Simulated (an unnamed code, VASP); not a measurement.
**Cross-check of BN between VASP and the unnamed code**

Wanted: the spread between two codes on one cell, functional and k mesh. The structure shown comes from an earlier run, which isn't shown and may have moved the atoms alone.

Main program and level: unnamed code; plane waves, with VASP 6.6.1 beside it; LDA.

**1. Starting point**

The structure is hexagonal, space group P6_3/mmc (No. 194). The conventional cell has a = 2.535 Å, b = 2.535 Å, c = 4.928 Å, α = 90.00°, β = 90.00°, γ = 120.00°. Nearest to B lie 3 N at 1.46 Å. Nearest to N lie 3 B at 1.46 Å. Farther neighbours and most contacts between anions are not listed.

**2. The unnamed code: elastic constants, LDA, pair 1**

The unnamed code runs on its default PAW (the set named soft_2) files.

Elastic constants are differences of stresses under small strains, so they test the stress and the mesh.

File input.yaml:

```yaml
crystal:
  lattice:
    - [2.5345744943, 0.0, 0.0]
    - [-1.2672872472, 2.1950058999, 0.0]
    - [0.0, 0.0, 4.9276331326]
  atoms:
    - { symbol: B, position: [0.3333333333, 0.6666666667, 0.25] }
    - { symbol: B, position: [0.6666666667, 0.3333333333, 0.75] }
    - { symbol: "N", position: [0.3333333333, 0.6666666667, 0.75] }
    - { symbol: "N", position: [0.6666666667, 0.3333333333, 0.25] }
kpoints:
  mp_grid: { grid: [2, 2, 2] }
hamiltonian:
  xc: lda
scf:
  occupations: { method: gaussian, width: 0.02 }
output:
  forces: true
  stress: true
  eigenvalues: true
elastic:
  mode: relaxed_ion
  stencil: two_point
```

Command:

```console
> dft run input.yaml --threads 4 --pin off --max-ram 8192MiB --backend cpu --events-out ev --progress --plain --runs-dir out
```

Numbers of over 12 decimals in the logs are rounded to 6 here.

Log:

```text
Engine: dft, x86_64-unknown-linux-gnu
Pseudopotentials: kind: paw
Pseudopotential: B, paw, valence charge 3, recommended cutoff 420 eV (normal), B.paw
Pseudopotential: N, paw, valence charge 5, recommended cutoff 420 eV (normal), N.paw
Functional definition: SPW92
  exchange = slater_x
  correlation = pw_c
Crystal: 4 atoms, lattice volume = 27.414 Å³
Basis set: ecut = 420 eV, 527 PW (Γ)
Bands: 12, of which v1, the nominal top of the filled ones, is band 8 counted from 1 (7 counted from 0)
Symmetry: 24 space group operations
Space group: P63/mmc (ITA 194), of the structure as read, at distance tolerance 3.0e-5 Å
k-points: 4 of 8
Non-local potential: B, projectors of the file, l = 0: 2, l = 1: 2, l = 2: 1
Non-local potential: N, projectors of the file, l = 0: 2, l = 1: 2, l = 2: 1
PAW form: soft (Blöchl's): semilocal exchange-correlation on the pseudo side does not see the compensation charge
PAW frozen core: B, regenerated for the run's functional, and the local potential with it (the file was generated under x = pbe(κ = 0.804, μ = 0.219515), c = pbe(β = 0.066725))
PAW frozen core: N, regenerated for the run's functional, and the local potential with it (the file was generated under x = pbe(κ = 0.804, μ = 0.219515), c = pbe(β = 0.066725))
PAW one-centre angular grid: B, 110 points (default); XC on 64 Gauss nodes
PAW one-centre angular grid: N, 110 points (default); XC on 64 Gauss nodes
Initial density: superposition of atomic densities (neutral atoms: chi_scale 0, normalization atom), corrected by the library's trained network
Initial wavefunctions: pseudopotential atomic-orbital guess
Functional: x = slater, c = lda
SCF iter   1: F=—  HF=-1049.925136 eV  |F-HF|=—  |Δ(HF+E_count)|=         —  Δρ=1.87e-2  dr2=4.53e-2  ethr=1.77e-3  ⟨swp⟩=5.8  Hψ=273  notcnv=0
preconditioner: auto → none  [insulator: Δε(μ)=4.840 eV  Ē_g=15.205 eV  σ=0.020 eV  W_gap=1.00  n_scr=2 (ndim 8)  ℏωp=28.4 eV  f_vac=0.000  D(μ)=0.00/eV (n_scr^D=0)  ε∞_Penn≈4.5]
SCF iter   2: F=—  HF=-1049.910346 eV  |F-HF|=—  |Δ(HF+E_count)|=   1.48e-2  Δρ=7.65e-3  dr2=3.85e-3  ethr=2.83e-4  ⟨swp⟩=3.0  Hψ=122  notcnv=0
SCF iter   3: F=—  HF=-1049.909624 eV  |F-HF|=—  |Δ(HF+E_count)|=   7.22e-4  Δρ=1.98e-3  dr2=2.60e-4  ethr=2.41e-5  ⟨swp⟩=1.8  Hψ=55  notcnv=0
SCF iter   4: F=—  HF=-1049.909610 eV  |F-HF|=—  |Δ(HF+E_count)|=   1.35e-5  Δρ=1.08e-4  dr2=1.98e-6  ethr=1.62e-6  ⟨swp⟩=1.5  Hψ=62  notcnv=0
SCF iter   5: F=—  HF=-1049.909612 eV  |F-HF|=—  |Δ(HF+E_count)|=   2.17e-6  Δρ=7.19e-6  dr2=5.74e-9  ethr=1.24e-8  ⟨swp⟩=2.2  Hψ=79  notcnv=0
SCF iter   6: F=—  HF=-1049.909612 eV  |F-HF|=—  |Δ(HF+E_count)|=   1.12e-9  Δρ=4.79e-7  dr2=2.45e-11  ethr=3.59e-11  ⟨swp⟩=2.5  Hψ=78  notcnv=0
SCF iter   7: F=—  HF=-1049.909612 eV  |F-HF|=—  |Δ(HF+E_count)|=  1.00e-11  Δρ=3.65e-8  dr2=1.33e-13  ethr=1.53e-13 (applied; sched 1.00e-12)  ⟨swp⟩=2.5  Hψ=81  notcnv=0
SCF iter   8: F=-1049.909612 eV  HF=-1049.909612 eV  |F-HF|=4.55e-13  |Δ(HF+E_count)|=  6.82e-13  Δρ=3.57e-9  dr2=9.66e-16  ethr=1.00e-12  ⟨swp⟩=4.0  Hψ=146  notcnv=0
SCF 1 converged in 8 iterations: F = -1049.909612 eV  dr2 = 9.66e-16
  greatest PAW one-centre occupation: 0.772 electrons in one spin orbital (limit 2), on the N atom at site 2 (counted from 0), in its partial waves of l = 0
Crystal: 4 atoms, lattice volume = 27.360 Å³
Symmetry: 8 space group operations
k-points: 6 of 8
Initial density: handed on by an earlier stage of this run
Initial wavefunctions: pseudopotential atomic-orbital guess (no wavefunctions were taken with the density)
iter 1 solved again at ethr=3.78e-6 eV; its pass at ethr=3.10e-3 eV (dr2=6.05e-4 eV) is discarded
SCF iter   1: F=—  HF=-1049.908943 eV  |F-HF|=—  |Δ(HF+E_count)|=         —  Δρ=2.02e-3  dr2=6.79e-4  ethr=3.78e-6  ⟨swp⟩=2.0  Hψ=556  notcnv=0
preconditioner: auto → none  [insulator: Δε(μ)=4.775 eV  Ē_g=15.157 eV  σ=0.020 eV  W_gap=1.00  n_scr=2 (ndim 8)  ℏωp=28.4 eV  f_vac=0.000  D(μ)=0.00/eV (n_scr^D=0)  ε∞_Penn≈4.5]
[...]
SCF 19 converged in 9 iterations: F = -1049.909309 eV  dr2 = 4.44e-19
relax step   2: F+E_penalty+E_count = -1049.90930877 eV  Δ(F+E_penalty+E_count) = -7.018e-9 eV  max|allowed force component| = 4.355e-4 eV/Å  Δτ_max = 0.0000 Å  (9 SCF iters, accepted)
[...]
SCF 20 converged in 9 iterations: F = -1049.909309 eV  dr2 = 6.30e-20
relax step   3: F+E_penalty+E_count = -1049.90930878 eV  Δ(F+E_penalty+E_count) = -4.419e-9 eV  max|allowed force component| = 1.591e-5 eV/Å  Δτ_max = 0.0000 Å  (9 SCF iters, accepted)
[...]
SCF iter   1: F=—  HF=-1049.909309 eV  |F-HF|=—  |Δ(HF+E_count)|=         —  Δρ=1.58e-9  dr2=4.00e-16  ethr=1.00e-12  ⟨swp⟩=1.2  Hψ=449  notcnv=0
iter 2 did not close the SCF: its close was put off for the readings that it lacked (scf_convergence_deferred on its scf_iter line)
SCF iter   2: F=-1049.909309 eV  HF=-1049.909309 eV  |F-HF|=2.27e-13  |Δ(HF+E_count)|=    0.00e0  Δρ=1.20e-9  dr2=2.67e-16  ethr=6.25e-16 (applied; sched 1.00e-12)  ⟨swp⟩=2.0  Hψ=113  notcnv=0
iter 3 did not close the SCF: its close was put off for the readings that it lacked (scf_convergence_deferred on its scf_iter line)
SCF iter   3: F=-1049.909309 eV  HF=-1049.909309 eV  |F-HF|=2.27e-13  |Δ(HF+E_count)|=  4.55e-13  Δρ=6.51e-10  dr2=7.32e-17  ethr=6.25e-16 (applied; sched 1.00e-12)  ⟨swp⟩=1.0  Hψ=72  notcnv=0
iter 4 did not close the SCF: its close was put off for the readings that it lacked (scf_convergence_deferred on its scf_iter line)
SCF iter   4: F=-1049.909309 eV  HF=-1049.909309 eV  |F-HF|=0.00e0  |Δ(HF+E_count)|=  2.27e-13  Δρ=3.79e-10  dr2=2.35e-17  ethr=6.25e-16 (applied; sched 1.00e-12)  ⟨swp⟩=1.0  Hψ=72  notcnv=0
iter 5 did not close the SCF: its close was put off for the readings that it lacked (scf_convergence_deferred on its scf_iter line)
SCF iter   5: F=-1049.909309 eV  HF=-1049.909309 eV  |F-HF|=0.00e0  |Δ(HF+E_count)|=    0.00e0  Δρ=3.03e-10  dr2=1.49e-17  ethr=6.25e-16 (applied; sched 1.00e-12)  ⟨swp⟩=1.0  Hψ=72  notcnv=0
SCF iter   6: F=-1049.909309 eV  HF=-1049.909309 eV  |F-HF|=2.27e-13  |Δ(HF+E_count)|=  2.27e-13  Δρ=2.11e-10  dr2=7.16e-18  ethr=1.00e-12  ⟨swp⟩=1.0  Hψ=168  notcnv=0
SCF 21 converged in 6 iterations: F = -1049.909309 eV  dr2 = 7.16e-18
SCF converged after 8 iterations
Free energy (F): -1049.909612 eV
Harris-Foulkes:  -1049.909612 eV  (|F-HF|=4.55e-13)
Internal energy: -1049.909612 eV  (E = F + TS)
E sigma→0 (E₀):  -1049.909612 eV
Fermi energy:    10.234964 eV
--- Per-component energies (eV) ---
  E_band       = 18.521207
  E_kinetic    = 372.845784
  E_local      = -455.714740  (includes V_loc(G=0)·N_el)
  E_nonlocal   = 117.325568
  E_hartree    = 130.701723
  E_xc         = -182.842056
  E_vxc        = -228.120832  (∫ρ·V_xc dr)
  E_paw        = -383.917602  (= ΣΔE_a)
  E_vpaw       = -49.218223  (= ΣTr[D̂ρ^β])
  E_aug_tail   = 0.000204  (compensation charges beyond the density's cutoff)
  E_ewald      = -648.560251
  E_core_change = 0.251757  (= ΣΔE_core)
  E_smearing   = -0.000000  (= −TS)
  E_closure    = -0.000000  (closes the sum)
  Σ components = -1049.909612   (vs F -1049.909612, Δ=0.00e0)
--- Forces (eV/Å), atoms counted from 1 ---
  atom   1  B     -0.00000000     0.00000000     0.00000000
  atom   2  B      0.00000000    -0.00000000    -0.00000000
  atom   3  N     -0.00000000    -0.00000000    -0.00000000
  atom   4  N     -0.00000000     0.00000000     0.00000000
  max |Σ_I F_I| component: 3.33e-16 eV/Å
--- Stress (GPa, compression-positive) ---
       -0.000863      -0.000000      -0.000000
       -0.000000      -0.000863       0.000000
       -0.000000       0.000000      -0.005839
  P = ⅓ Tr σ = -0.0025 GPa (-0.025 kbar)
--- Band table (eV) ---
  k-point 0: bands = [... 4 lower, 6.4896, 7.0066, 7.0066, 7.2345, 16.5146, 18.5816, 18.5816, 19.5973]
  k-point 1: bands = [... 4 lower, 6.7408, 6.7408, 6.7408, 6.7408, 19.0425, 19.0425, 19.0425, 19.0425]
  k-point 2: bands = [... 4 lower, 3.6017, 4.3520, 4.8020, 7.8426, 12.8101, 16.0630, 16.6013, 18.1529]
  k-point 3: bands = [... 4 lower, 3.9620, 3.9620, 7.2159, 7.2159, 12.6274, 12.6274, 17.5643, 17.5643]
--- Elastic constants: 3 strain directions × 2 members + reference (group order 24) ---
  dense FFT box of the reference and of every strained cell: 18×18×36
  strains applied: 11, 33, 23; error gains: componentwise 1.00 (the most a stress slope's error grows in a printed constant), spectral 1.41 (1 for all six strains in a standard setting)
  C = ∂σ_k/∂η_j (tension-positive GPa; Voigt order 11 22 33 23 13 12):
      1125.544    214.329     28.978      0.000      0.000     -0.000
       214.329   1125.544     28.978      0.000      0.000      0.000
        28.262     28.262    155.284      0.000      0.000      0.000
        -0.000      0.000     -0.000     55.027      0.000     -0.000
        -0.000      0.000      0.000      0.000     55.027     -0.000
         0.000     -0.000     -0.000     -0.000     -0.000    455.608
  reference stress σ⁰ (GPa):      0.001      0.001      0.006     -0.000      0.000      0.000
  C* (energy form; C + prestress term) asymmetry max|C*_kj − C*_jk| = 7.116e-1 GPa — a small one proves nothing (zero by symmetry where the batch's group is 432, −43m or m−3m); a large one is finite-difference/SCF noise where every solve meets its electron count
  moduli (Voigt/Reuss/Hill, GPa): K = 327.72/134.39/231.06   G = 255.45/99.48/177.47   E = 423.88   ν = 0.194
  mechanically stable: yes (min eigenvalue of sym C = 55.03 GPa)
  the stresses are not corrected for the forces that the relaxations left standing (`elastic.f_tol`)
  strain η (Voigt 11):  stress-route row diagonal C_11 = 1125.54 GPa, energy-path curvature d²(F+E_count+ΔE)/dδ²/Ω₀ = 1149.49 GPa
         δ    σ_11 (GPa)             F (eV)   n_scf  n_hpsi   n_pw
    -2.000e-3      -2.2385       -1049.9086843       6    1029    552   relax 5 steps, max|allowed force component| 4.05e-6 eV/Å
     2.000e-3       2.2637       -1049.9094092       6    1018    568   relax 3 steps, max|allowed force component| 1.41e-6 eV/Å
  strain η (Voigt 33):  stress-route row diagonal C_33 = 155.28 GPa, energy-path curvature d²(F+E_count+ΔE)/dδ²/Ω₀ = 153.71 GPa
         δ    σ_33 (GPa)             F (eV)   n_scf  n_hpsi   n_pw
    -2.000e-3      -0.3268       -1049.9093244       6     835    568   relax 0 steps, max|allowed force component| 1.29e-15 eV/Å
     2.000e-3       0.2944       -1049.9092157       6     794    568   relax 0 steps, max|allowed force component| 1.22e-15 eV/Å
  strain η (Voigt 23):  stress-route row diagonal C_44 = 55.03 GPa, energy-path curvature d²(F+E_count+ΔE)/dδ²/Ω₀ = 72.25 GPa
         δ    σ_23 (GPa)             F (eV)   n_scf  n_hpsi   n_pw
    -2.000e-3      -0.1101       -1049.9093088       6    1030    564   relax 3 steps, max|allowed force component| 1.62e-5 eV/Å
     2.000e-3       0.1101       -1049.9093088       6    1022    564   relax 3 steps, max|allowed force component| 1.59e-5 eV/Å
```

It took 3 s on 4 threads of Intel Xeon Platinum 8259CL at 2.50GHz (Skylake/Cascade Lake), shared host; peak memory 0.32 GiB.

In the SCF lines HF is the Harris–Foulkes energy and dr2 the Hartree energy of the density residual, in eV; the loop may stop once dr2 is under the threshold and the program's other checks hold. Hψ counts applications of the Hamiltonian.

**Correction: too coarse a k mesh for elastic constants**

The run discussed here is from a later part, so its input isn't shown above.

The elastic constants of VASP's elastic run of BN at LDA with a volume of 6.85 Å³ an atom come from a 2×2×2 mesh. They are small differences of stresses, which magnify any error of sampling. VASP doesn't warn of that.

Below, "first run" is VASP's elastic run of BN at LDA with a volume of 6.85 Å³ an atom. The reruns have denser meshes. The cell needs mending first: a single point on a 22×22×10 mesh shows a stress of up to 26.3 GPa on it. It is relaxed there (ISIF = 3; 3 runs), which takes its volume from 6.85 to 8.66 Å³ an atom, and the series runs on that cell. The relaxation frees the cell's shape and the atoms too, within their symmetry. So the new constants are those of the relaxed structure (space group No. 194), which lies 0.140 eV an atom below the first run's on that mesh, and needn't be the material's lowest. Changes from the first run's INCAR to the rerun's:

```diff
-KPAR = 2
+KPAR = 4
```

The rerun's KPOINTS:

```
Automatic mesh
0
Gamma
14 14 6
0 0 0
```

KPAR sets how the ranks divide the work, and VASP may round the number of bands up to suit it. The runs side by side:

| run | k mesh | volume (Å³/atom) | C11 (GPa) | C33 (GPa) | C44 (GPa) | C66 (GPa) |
| --- | --- | --- | --- | --- | --- | --- |
| first run | 2×2×2 | 6.85 | 1139.2 | 144.6 | 53.5 | 458.7 |
| the same again | 2×2×2 | 6.85 | 1139.2 | 144.6 | 53.5 | 458.7 |
| test | 10×10×4 | 8.66 | 921.5 | 29.3 | 5.5 | 351.1 |
| rerun | 14×14×6 | 8.66 | 921.5 | 29.3 | 5.5 | 351.1 |

The last two rows agree within 0.1 GPa, so the tabulated values have converged to about that. The first run was on 2 MPI ranks of Intel Xeon Platinum 8488C (Sapphire Rapids), shared host. The later ones used another build of VASP 6.6.1, on AMD EPYC (Zen 3 and Zen 4) in virtual machines on shared hosts.

C11 goes from 1139.2 to 921.5 GPa (-19.1 %), C33 goes from 144.6 to 29.3 GPa, C44 goes from 53.5 to 5.5 GPa and C66 goes from 458.7 to 351.1 GPa (-23.5 %). The first constants, modes and cell are no properties of BN. The unnamed code's run of that pair had the same setting and wasn't repeated, so the pair only shows how the two programs differ on such a set-up.

(Part 1 of 3 ends here.)

[Lines on the potential files, build, host, timing and source positions are cut from VASP's logs without a mark.]

[Logs are printed without paths, hosts, clocks, repeated set-up lines and the standing remarks that a program may print on its own settings, such as how far it seeks lower states.]

[Hosts, paths, dates, database ids (printed as entryN), source tags and the programs' standing remarks are cut or masked in the printed files.]

[VASP runs that did not converge can be left out without a line of their own.]
